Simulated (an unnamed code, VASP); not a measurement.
# ZrTeSe in two plane-wave programs, part 2 of 2

One calculation is typed for both programs; each brings its own data sets. How far apart do they land? The cell is taken from a series of runs on this material, whose earlier steps may have relaxed, scaled, displaced or heated it; both programs get it as it stands.

VASP 6.6.1 and the unnamed code.

So far: The starting structure; VASP: zone-centre phonons, PBE, pair 1.

## 3. The unnamed code: zone-centre phonons, PBE, pair 1

Level of this step: the unnamed code beside VASP: Kohn-Sham DFT, plane waves, PBE (unnamed code).

The unnamed code runs on its PAW soft_1 files.

The same cell, functional, mesh and smearing now go to the unnamed code, which takes its cutoff from its data sets.

File input.yaml:

```yaml
crystal:
  lattice:
    - [3.8889826561, 0.0, 0.0]
    - [-1.9444913281, 3.3679577751, 0.0]
    - [0.0, 0.0, 30.0]
  atoms:
    - { symbol: Zr, position: [0.0, 0.0, 0.3367355021] }
    - { symbol: Se, position: [0.3333333333, 0.6666666667, 0.3860760934] }
    - { symbol: Te, position: [0.6666666667, 0.3333333333, 0.2738550712] }
  periodic: [true, true, false]
kpoints:
  mp_grid: { grid: [12, 12, 1] }
hamiltonian:
  xc: pbe
  pseudopotentials: { kind: paw, paw: { folder: soft_1 } }
scf:
  occupations: { method: methfessel_paxton, width: 0.2 }
output:
  eigenvalues: true
phonons:
  method: dfpt
```

Command:

```console
dft run input.yaml --threads 4 --pin off --max-ram 16384MiB --backend cpu --events-out ev --progress --plain --runs-dir out
```

Numbers of over 12 decimals in the logs are rounded to 6 here.

What it wrote:

```text
Engine: dft, aarch64-unknown-linux-gnu
Pseudopotentials: kind: paw
Pseudopotential: Zr, paw, valence charge 12, recommended cutoff 420 eV (normal), soft_1/Zr.paw
Pseudopotential: Se, paw, valence charge 16, recommended cutoff 420 eV (normal), soft_1/Se.paw
Pseudopotential: Te, paw, valence charge 16, recommended cutoff 420 eV (normal), soft_1/Te.paw
Functional definition: PBE
  parameter kappa = 0.804
  parameter beta = 0.066725
  exchange = pbe_x(kappa = kappa, mu = beta*pi^2/3)
  correlation = pbe_c(beta = beta)
Crystal: 3 atoms, lattice volume = 392.938 Å³
Basis set: ecut = 420 eV, 7805 PW (Γ), exchange–correlation on 54×54×432 points (8 copies of the dense FFT grid, shifted against one another)
Bands: 27, of which v1, the nominal top of the filled ones, is band 22 counted from 1 (21 counted from 0)
Symmetry: 6 space group operations
k-points: 43 of 144 (irreducible under 2 space group operations, time reversal used)
Non-local potential: Zr, projectors of the file, l = 0: 3, l = 1: 2, l = 2: 2, l = 3: 1
Non-local potential: Se, projectors of the file, l = 0: 2, l = 1: 2, l = 2: 3, l = 3: 1
Non-local potential: Te, projectors of the file, l = 0: 2, l = 1: 2, l = 2: 2, l = 3: 1
PAW form: soft (Blöchl's): semilocal exchange-correlation on the pseudo side does not see the compensation charge
PAW one-centre angular grid: Zr, 590 points (default); XC on 64 Gauss nodes
PAW one-centre angular grid: Se, 590 points (default); XC on 64 Gauss nodes
PAW one-centre angular grid: Te, 590 points (default); XC on 64 Gauss nodes
Initial density: superposition of atomic densities (neutral atoms: chi_scale 0, normalization atom)
Initial wavefunctions: pseudopotential atomic-orbital guess
Functional: x = pbe(κ = 0.804, μ = 0.219515), c = pbe(β = 0.066725)
iter 1 solved again at ethr=3.07e-3 eV; its pass at ethr=3.10e-3 eV (dr2=1.35e0 eV) is discarded
SCF iter   1: F=—  HF=-16636.711274 eV  |F-HF|=—  |Δ(HF+E_count)|=         —  Δρ=1.46e-2  dr2=1.36e0  ethr=3.07e-3  ⟨swp⟩=1.1  Hψ=9266  notcnv=0
preconditioner: auto → LDOS  [metal: Δε(μ)=0.088 eV  Ē_g=7.618 eV  σ=0.200 eV  W_gap=0.35  n_scr=36 (ndim 8)  ℏωp=7.5 eV  f_vac=0.751  D(μ)=0.40/eV (n_scr^D=4)  β→1.0]
SCF iter   2: F=—  HF=-16636.902481 eV  |F-HF|=—  |Δ(HF+E_count)|=   1.91e-1  S|Δr|=    0.00e0  Δρ=1.28e-2  dr2=2.24e0  ethr=3.07e-3  ⟨swp⟩=6.0  Hψ=3209  notcnv=0  defer=1
SCF iter   3: F=—  HF=-16636.386647 eV  |F-HF|=—  |Δ(HF+E_count)|=   5.16e-1  S|Δr|=    0.00e0  Δρ=2.83e-3  dr2=2.93e-1  ethr=3.07e-3  ⟨swp⟩=4.1  Hψ=3029  notcnv=0  defer=4
SCF iter   4: F=—  HF=-16636.370312 eV  |F-HF|=—  |Δ(HF+E_count)|=   1.63e-2  S|Δr|=    0.00e0  Δρ=1.43e-3  dr2=1.70e-2  ethr=6.67e-4  ⟨swp⟩=2.4  Hψ=1774  notcnv=0  defer=4
SCF iter   5: F=—  HF=-16636.368438 eV  |F-HF|=—  |Δ(HF+E_count)|=   1.87e-3  S|Δr|=    0.00e0  Δρ=4.52e-4  dr2=1.02e-3  ethr=3.85e-5  ⟨swp⟩=3.4  Hψ=2477  notcnv=0  defer=4
SCF iter   6: F=—  HF=-16636.368350 eV  |F-HF|=—  |Δ(HF+E_count)|=   8.73e-5  S|Δr|=    0.00e0  Δρ=1.52e-4  dr2=1.74e-4  ethr=2.32e-6  ⟨swp⟩=3.5  Hψ=2284  notcnv=0  defer=4
SCF iter   7: F=—  HF=-16636.368368 eV  |F-HF|=—  |Δ(HF+E_count)|=   1.75e-5  S|Δr|=    0.00e0  Δρ=2.67e-5  dr2=4.24e-6  ethr=3.95e-7  ⟨swp⟩=2.7  Hψ=1665  notcnv=0  defer=4
SCF iter   8: F=—  HF=-16636.368444 eV  |F-HF|=—  |Δ(HF+E_count)|=   7.59e-5  S|Δr|=    0.00e0  Δρ=8.87e-6  dr2=4.69e-7  ethr=9.64e-9  ⟨swp⟩=4.2  Hψ=2837  notcnv=0  defer=4
SCF iter   9: F=—  HF=-16636.368444 eV  |F-HF|=—  |Δ(HF+E_count)|=   5.62e-7  S|Δr|=    0.00e0  Δρ=3.24e-6  dr2=4.71e-8  ethr=1.07e-9  ⟨swp⟩=2.7  Hψ=2029  notcnv=0  defer=4
SCF iter  10: F=—  HF=-16636.368444 eV  |F-HF|=—  |Δ(HF+E_count)|=   1.50e-7  S|Δr|=    0.00e0  Δρ=8.20e-7  dr2=2.72e-9  ethr=1.07e-10  ⟨swp⟩=3.8  Hψ=2637  notcnv=0  defer=4
SCF iter  11: F=—  HF=-16636.368445 eV  |F-HF|=—  |Δ(HF+E_count)|=   2.60e-8  S|Δr|=    0.00e0  Δρ=1.75e-7  dr2=1.44e-10  ethr=6.18e-12  ⟨swp⟩=3.2  Hψ=2278  notcnv=0  defer=4
SCF iter  12: F=-16636.368445 eV  HF=-16636.368445 eV  |F-HF|=3.02e-10  |Δ(HF+E_count)|=   1.85e-9  S|Δr|=    0.00e0  Δρ=3.67e-8  dr2=4.45e-12  ethr=1.00e-12  ⟨swp⟩=14.8  Hψ=9808  notcnv=0
SCF 1 converged in 12 iterations: F = -16636.368445 eV  dr2 = 4.45e-12
  greatest PAW one-centre occupation: 1.000 electrons in one spin orbital (limit 2), on the Se atom at site 1 (counted from 0), in its partial waves of l = 2
DFPT response loops at Γ: preconditioner auto → none (partly filled bands, converged f_vac=0.759); β = 0.50; Broyden in place of MSR1
SCF converged after 12 iterations
Stability not checked: this state was not tested for a lower state beside it, because cold or Methfessel-Paxton smearing, or corrected tetrahedra, fill the levels in a way that the test cannot read (fill_not_monotonic; see scf.lower_state_search)
Free energy (F): -16636.368445 eV
Harris-Foulkes:  -16636.368445 eV  (|F-HF|=3.02e-10)
Internal energy: -16636.369303 eV  (E = F + TS)
E sigma→0 (E₀):  -16636.368659 eV
Entropy (-TS):   0.000859 eV (0.286 meV/atom)
Fermi energy:    -4.903976 eV
Step filling:    the computed levels leave a gap of 0.0000 eV = 0.0 smearing widths at the electron count; against every level under it full and every level over it empty, smearing changes F+E_penalty+E_count by -0.366 meV and its σ→0 estimate by -0.581 meV
--- Per-component energies (eV) ---
  E_band       = -1398.443838
  E_kinetic    = 597.561538
  E_local      = -81917.591750  (includes V_loc(G=0)·N_el)
  E_nonlocal   = -214.583992
  E_hartree    = 40595.443160
  E_xc         = -362.070456
  E_vxc        = -374.755426  (∫ρ·V_xc dr)
  E_paw        = -9765.901131  (= ΣΔE_a)
  E_vpaw       = -679.960297  (= ΣTr[D̂ρ^β])
  E_aug_tail   = -0.000314  (compensation charges beyond the density's cutoff)
  E_ewald      = 34430.773642
  E_smearing   = 0.000859  (= −TS)
  E_closure    = -0.000000  (closes the sum)
  Σ components = -16636.368445   (vs F -16636.368445, Δ=0.00e0)
--- Band table (eV; the first three rows and the last of 43) ---
  k-point 0: bands = [... 18 lower, -7.7113, -6.5140, -4.6992, -4.6992, -4.2652, -4.2652, -3.7586, -1.1560, ... 1 higher]
  k-point 1: bands = [... 18 lower, -7.6893, -6.3476, -5.3982, -5.0608, -4.1610, -3.8906, -3.5375, -1.4987, ... 1 higher]
  k-point 2: bands = [... 18 lower, -7.6420, -6.5492, -6.0450, -5.4843, -4.2917, -3.4487, -3.2596, -1.9233, ... 1 higher]
  k-point 42: bands = [... 18 lower, -8.0047, -7.5762, -7.2667, -6.6863, -3.8461, -3.3471, -2.7390, -1.8104, ... 1 higher]
--- Phonons (Γ-DFPT): 6 representative perturbations + reference, on 43 of 144 k-points (Σ response iterations 27) ---
  k mesh reduced under 2 symmetry operations, with k and −k counted as one. Each operation leaves every solved perturbation unchanged. A smaller set is not used because it would not reduce the number of displacements times k-points to solve
  ASR residual: 1.111e-4 → 0.000e0 eV/Å²; symmetrization residual: 8.033e-5 eV/Å²
  ASR residual per site (eV/Å²): 1.11e-4 6.02e-5 6.77e-5
  Γ frequencies (cm⁻¹): 0.00 0.00 0.00 93.25 93.25 142.81 142.81 153.67 236.29
  non-analytic LO–TO correction: not included (Born effective charges unavailable; polar crystals: no LO–TO splitting at Γ)
```

The job ended after 99 s (4 threads of Arm Neoverse V2, shared host; peak memory 1.9 GiB).

Reading the cycles: dr2 is the Hartree energy of the density residual (eV), the measure of convergence; HF is the Harris–Foulkes estimate of the energy, which meets the free energy F at convergence.

## 4. Side by side

Known differences besides the potentials themselves: the unnamed code cuts the interaction across the vacuum, VASP repeats the sheet with a dipole correction (LDIPOL); the data sets hold 44 valence electrons in the unnamed code (on its PAW soft_1 files) and 24 in VASP; the cutoff is 420 eV in the unnamed code and 500 eV in VASP. Total energies have different zeros and are not compared.

Compared:

```
                              quantity  unnamed   VASP  difference
frequency 1 of the sorted lists (cm⁻¹)     0.0  -140.6      +140.6
```

That frequency is where the two lists differ most. Here are all the zone-centre modes by rising frequency (cm⁻¹; imaginary ones negative). Three are rigid translations and should lie at zero:

| program | modes |
| --- | --- |
| unnamed code | 0.0, 0.0, 0.0, 93.2, 93.2, 142.8, 142.8, 153.7, 236.3 |
| VASP | -140.6, -0.3, -0.3, 93.5, 93.5, 143.6, 143.6, 153.3, 336.6 |

Not compared: the zone-centre modes one by one (VASP has an acoustic mode far from zero). Where the cell holds vacuum, a pressure given here is an average over it and none of the material.

## 5. Other set-ups

Further runs change the set-up of one program: the unnamed code's method, potentials or start, or VASP's data sets, cutoff or form of LDA. The table gives that difference for each run.

| run | frequency 1 of the sorted lists (cm⁻¹) |
| --- | --- |
| as above | 141 |
| VASP with the data sets Zr_sv, Se and Te_sv_GW and a cutoff of 600 eV | 271 |

## 6. The unnamed code: zone-centre phonons, PBE, pair 2

Second derivatives magnify differences that forces hide, and they need a tight electronic threshold.

The cell is taken from a series of runs on this material, whose earlier steps may have relaxed, scaled, displaced or heated it; both programs get it as it stands.

input.yaml, the sections that differ from step 3:

```yaml
crystal:
  lattice:
    - [3.9278724827, 0.0, 0.0]
    - [-1.9639362414, 3.3679577751, 0.0]
    - [0.0, 0.0, 30.0]
  atoms:
    - { symbol: Zr, position: [-0.000251386, -0.000502772, 0.3367588571] }
    - { symbol: Se, position: [0.3343179608, 0.6686359216, 0.3857502786] }
    - { symbol: Te, position: [0.6659334252, 0.3318668504, 0.274157531] }
  periodic: [true, true, false]
# kpoints, hamiltonian, scf, output, phonons: as in step 3
```

What it wrote:

```text
zone centre: on kpoints.mp_grid the ground state, and the responses unless they are solved on pairs of k-points, stand on 43 of the mesh's 144 k-points, reduced under 2 symmetry operations, with k and −k counted as one. Each operation leaves every solved displacement unchanged or reverses it
[...]
Crystal: 3 atoms, lattice volume = 396.867 Å³
[...]
k-point 2: bands = [... 18 lower, -7.7175, -6.5412, -6.0240, -5.5662, -4.2894, -3.5150, -3.2759, -1.9406, ... 1 higher]
  k-point 42: bands = [... 18 lower, -8.0126, -7.5842, -7.2543, -6.6800, -3.8639, -3.3505, -2.8647, -1.8286, ... 1 higher]
[...]
ASR residual: 9.039e-5 → 0.000e0 eV/Å²; symmetrization residual: 2.089e-5 eV/Å²
  ASR residual per site (eV/Å²): 9.04e-5 4.12e-5 6.47e-5
  Γ frequencies (cm⁻¹): 0.00 0.00 0.00 92.89 92.96 141.59 141.82 153.38 233.65
[...]
[key lines of the parts left out:]
SCF converged after 12 iterations
Free energy (F): -16636.366412 eV
Fermi energy:    -4.902032 eV
```

Wall time 2.6 min (4 threads of Arm Neoverse V2, shared host); peak memory 1.9 GiB.

## 7. VASP: zone-centre phonons, PBE, pair 2

The same cell, functional, mesh and smearing now go to VASP, with its own data sets.

File INCAR:

```
SYSTEM = ZrTeSe
PREC = Accurate
ENCUT = 500
EDIFF = 1E-08
NELM = 120
ISMEAR = 1
SIGMA = 0.2
LREAL = .FALSE.
ALGO = Normal
GGA = PE
NBANDS = 18
LASPH = .TRUE.
LORBIT = 11
LWAVE = .FALSE.
LCHARG = .FALSE.
ISIF = 2
LDIPOL = .TRUE.
IDIPOL = 3
DIPOL = 0.5 0.5 0.332
LVHAR = .TRUE.
IBRION = 8
GGA_COMPAT = .FALSE.
NELMDL = -8
KPAR = 2
```

File POSCAR:

```
ZrTeSe
1.0
    3.9278724827      0.0000000000      0.0000000000
   -1.9639362414      3.3679577751      0.0000000000
    0.0000000000      0.0000000000     30.0000000000
Zr Se Te
1 1 1
Direct
    0.9997486140      0.9994972280      0.3367588571
    0.3343179608      0.6686359216      0.3857502786
    0.6659334252      0.3318668504      0.2741575310
```

File KPOINTS:

```
Automatic mesh
0
Gamma
12 12 1
0 0 0
```

The projector-augmented-wave data sets are Zr_sv, Se and Te (PBE family, release 64).

Command:

```console
mpirun -np 2 vasp_std
```

What it wrote:

```text
[... set-up lines as in an earlier step ...]
 entering main loop
       N       E                     dE             d eps       ncg     rms          rms(c)
DAV:   1     0.170086312186E+03    0.17009E+03   -0.92153E+03  1956   0.912E+02
DAV:   2     0.692348900292E+00   -0.16939E+03   -0.16560E+03  2160   0.205E+02
DAV:   3    -0.185347491615E+02   -0.19227E+02   -0.19169E+02  2666   0.666E+01
DAV:   4    -0.199301470217E+02   -0.13954E+01   -0.13928E+01  2422   0.129E+01
[...]
DAV:  28    -0.185258780617E+02   -0.16024E-06    0.17533E-11  1518   0.869E-05    0.169E-05
DAV:  29    -0.185258780866E+02   -0.24893E-07    0.99615E-10  1376   0.332E-05    0.169E-05
DAV:  30    -0.185258780925E+02   -0.58997E-08    0.10725E-09  1102   0.125E-05
   1 F= -.18525878E+02 E0= -.18526378E+02  d E =0.150046E-02
 Linear response reoptimize wavefunctions to high precision
DAV:   1    -0.185258781013E+02   -0.88080E-08    0.10424E-09  1410   0.180E-05
DAV:   2    -0.185258781013E+02   -0.12733E-10    0.10804E-09  1130   0.384E-06
[...]
RMM:  15    -0.434304902071E-01   -0.86654E-08   -0.14032E-07  4134   0.535E-05    0.414E-06
RMM:  16    -0.434305043584E-01   -0.14151E-07    0.37588E-08  4007   0.340E-05    0.108E-06
RMM:  17    -0.434304999901E-01    0.43683E-08   -0.40167E-08  3958   0.226E-05    0.185E-06
 first order change of Fermi-energy   0.26430E-01
 force on displaced ion       3 direction 2 :   0.000  -2.441  -0.076
 Linear response progress:
  Degree of freedom:   9/  9
       N       E                     dE             d eps       ncg     rms          rms(c)
RMM:   1    -0.882907830931E-01   -0.88291E-01   -0.42322E-02  4047   0.115E+00
RMM:   2    -0.737764816891E-01    0.14514E-01   -0.77691E-03  3198   0.407E-01    0.243E-01
RMM:   3    -0.714144267659E-01    0.23621E-02   -0.75869E-03  2888   0.269E-01    0.110E-01
RMM:   4    -0.708786914726E-01    0.53574E-03   -0.56154E-04  2789   0.118E-01    0.755E-02
[...]
RMM:  24    -0.712846888618E-01   -0.44198E-07   -0.10789E-08  3814   0.797E-06    0.154E-06
RMM:  25    -0.712847340478E-01   -0.45186E-07   -0.97764E-09  3336   0.657E-06    0.623E-07
RMM:  26    -0.712847384663E-01   -0.44185E-08   -0.95929E-09  3135   0.568E-06    0.261E-07
 first order change of Fermi-energy  -0.61997E+00
 force on displaced ion       3 direction 3 :   0.000  -0.094  -1.881
 Linear response finished
```

Hardware: 2 MPI ranks of Intel Xeon 6975P-C (Granite Rapids), shared host.

OUTCAR, selected parts (step 7):

```text
  Total       -0.3838316     -0.0600695      0.0366685      0.0000000      0.0006733     -0.0000000
  in kB       -1.5495516     -0.2425044      0.1480330      0.0000000      0.0027183     -0.0000000
  external PRESSURE =      -0.5480077 kB  Pullay stress =       0.0000000 kB

 POSITION                                       TOTAL-FORCE (eV/Angst)
 -----------------------------------------------------------------------------------
      1.96394      3.36626     10.10277        -0.000000      0.000029     -0.002076
     -0.00000      2.25194     11.57251        -0.000000      0.000103      0.014977
      1.96394      1.11771      8.22473         0.000000     -0.000132     -0.012901
 -----------------------------------------------------------------------------------
    total drift:                               -0.000001     -0.000034      0.000021

[... 2 further parts left out ...]
```

## 8. Side by side

What differs besides the data sets and the points named for the pairs above, as far as they apply: the data sets hold 44 valence electrons in the unnamed code (on its PAW soft_1 files) and 24 in VASP. Total energies have different zeros and are not compared.

The two programs side by side:

```
                              quantity  unnamed   VASP  difference
frequency 1 of the sorted lists (cm⁻¹)     0.0  -140.2      +140.2
```

That frequency is where the two lists differ most. Here are all the zone-centre modes by rising frequency (cm⁻¹; imaginary ones negative). Three are rigid translations and should lie at zero:

```csv
program,modes
unnamed code,"0.0, 0.0, 0.0, 92.9, 93.0, 141.6, 141.8, 153.4, 233.7"
VASP,"-140.2, -0.9, -0.3, 93.2, 93.8, 142.5, 143.1, 152.9, 334.0"
```

Not compared: the zone-centre modes one by one (VASP has an acoustic mode far from zero). Where the cell holds vacuum, a pressure given here is an average over it and none of the material.

## 9. Outcome

```json
{"difference in frequency 1 of the sorted lists (zone-centre phonons, PBE, pair 1)": "141 cm⁻¹", "difference in frequency 1 of the sorted lists (zone-centre phonons, PBE, pair 2)": "140 cm⁻¹"}
```

**Reading.** The difference in frequency 1 of the sorted lists is 141 cm⁻¹ (zone-centre phonons, PBE, pair 1). The data sets hold unlike numbers of valence electrons (44 in the unnamed code and 24 in VASP), so part of the differences may come from the potentials. Zone-centre phonons, PBE, pair 1, VASP with the data sets Zr_sv, Se and Te_sv_GW and a cutoff of 600 eV: the difference in frequency 1 of the sorted lists goes from 141 to 271 cm⁻¹. What causes the difference of the zone-centre phonons, PBE, pair 2 pair stays open here. How closely two codes agree says nothing of how well the functional describes the real material.

## A fault in the set-up: the dipole correction in a response run

The input of VASP's phonon run in step 7 combines linear response (IBRION = 8) with the dipole correction (LDIPOL). VASP doesn't warn of that, but in this version the combination can spoil the modes that move atoms along the normal. The modes show it: a free slab can be moved in any direction at no cost, so three of them must be zero, yet only two lie within 10 cm⁻¹ of zero.

The rerun leaves the dipole correction out. Changes to INCAR:

```diff
-LDIPOL = .TRUE.
-IDIPOL = 3
-DIPOL = 0.5 0.5 0.332
-LVHAR = .TRUE.
-KPAR = 2
+KPAR = 16
```

KPAR shares the k points among the ranks. The runs side by side:

| run | LDIPOL |
| --- | --- |
| first run | on |
| rerun | off |
| finite displacements | on |

The modes in cm⁻¹, with imaginary ones negative and each column sorted, so that a row need not be the same vibration throughout:

| no. | first run | rerun | finite displacements | unnamed code, unchanged |
| --- | --- | --- | --- | --- |
| 1 | -140.2 | -0.1 | 0.0 | 0.0 |
| 2 | -0.9 | 0.0 | 0.0 | 0.0 |
| 3 | -0.3 | 0.0 | 0.0 | 0.0 |
| 4 | 93.2 | 93.0 | 92.9 | 92.9 |
| 5 | 93.8 | 93.1 | 93.0 | 93.0 |
| 6 | 142.5 | 142.2 | 142.2 | 141.6 |
| 7 | 143.1 | 142.4 | 142.4 | 141.8 |
| 8 | 152.9 | 153.6 | 153.5 | 153.4 |
| 9 | 334.0 | 233.7 | 233.9 | 233.7 |

Finite displacements (IBRION = 6) are an independent check, and do work with the dipole correction. Row by row, the rerun and that check differ by at most 0.3 cm⁻¹. The first run was on 2 MPI ranks of Intel Xeon 6975P-C (Granite Rapids), shared host. The new runs used another build of VASP 6.6.1, on 16 MPI ranks of AMD EPYC (Zen 3) in a virtual machine, shared host.

The same test was made on these other runs of the study (modes are numbered from the lowest):

| run | quantity | first | rerun |
| --- | --- | --- | --- |
| PBE phonon run, Zr_sv + Se + Te, first cell vector 3.889 Å | mode 1 (cm⁻¹) | -140.6 | 0.0 |
|  | mode 9 (cm⁻¹) | 336.6 | 236.3 |
| PBE phonon run, Zr_sv + Se + Te_sv_GW, first cell vector 3.889 Å | mode 1 (cm⁻¹) | -271.4 | -1.8 |
|  | mode 9 (cm⁻¹) | 414.0 | 236.6 |

The run with the data sets Zr_sv, Se and Te_sv_GW had the dipole correction on too, so the difference in frequency given for it above doesn't measure what the data sets change. Leaving the correction out isn't enough on that run's build of VASP, whose linear response has a second fault on this input. The rerun's build doesn't show it. Row by row, its rerun and the unnamed code differ by at most 2.1 cm⁻¹.

Row by row, the first run and the rerun differ most at no. 1 (-140.2 against -0.1 cm⁻¹) and no. 9 (334.0 against 233.7 cm⁻¹). Row by row, the rerun and the unnamed code differ by at most 0.6 cm⁻¹. The new values replace the first ones. Whatever else rests on the first run is still printed as it gave it, and may be off too.

[Lines on the potential files, build, host, timing and source positions are cut from VASP's logs without a mark.]

[Logs are printed without paths, hosts, clocks, repeated set-up lines and the standing remarks that a program may print on its own settings, such as how far it seeks lower states.]

[Hosts, paths, dates, database ids (printed as entryN), source tags and the programs' standing remarks are cut or masked in the printed files.]

[VASP runs that did not converge can be left out without a line of their own.]
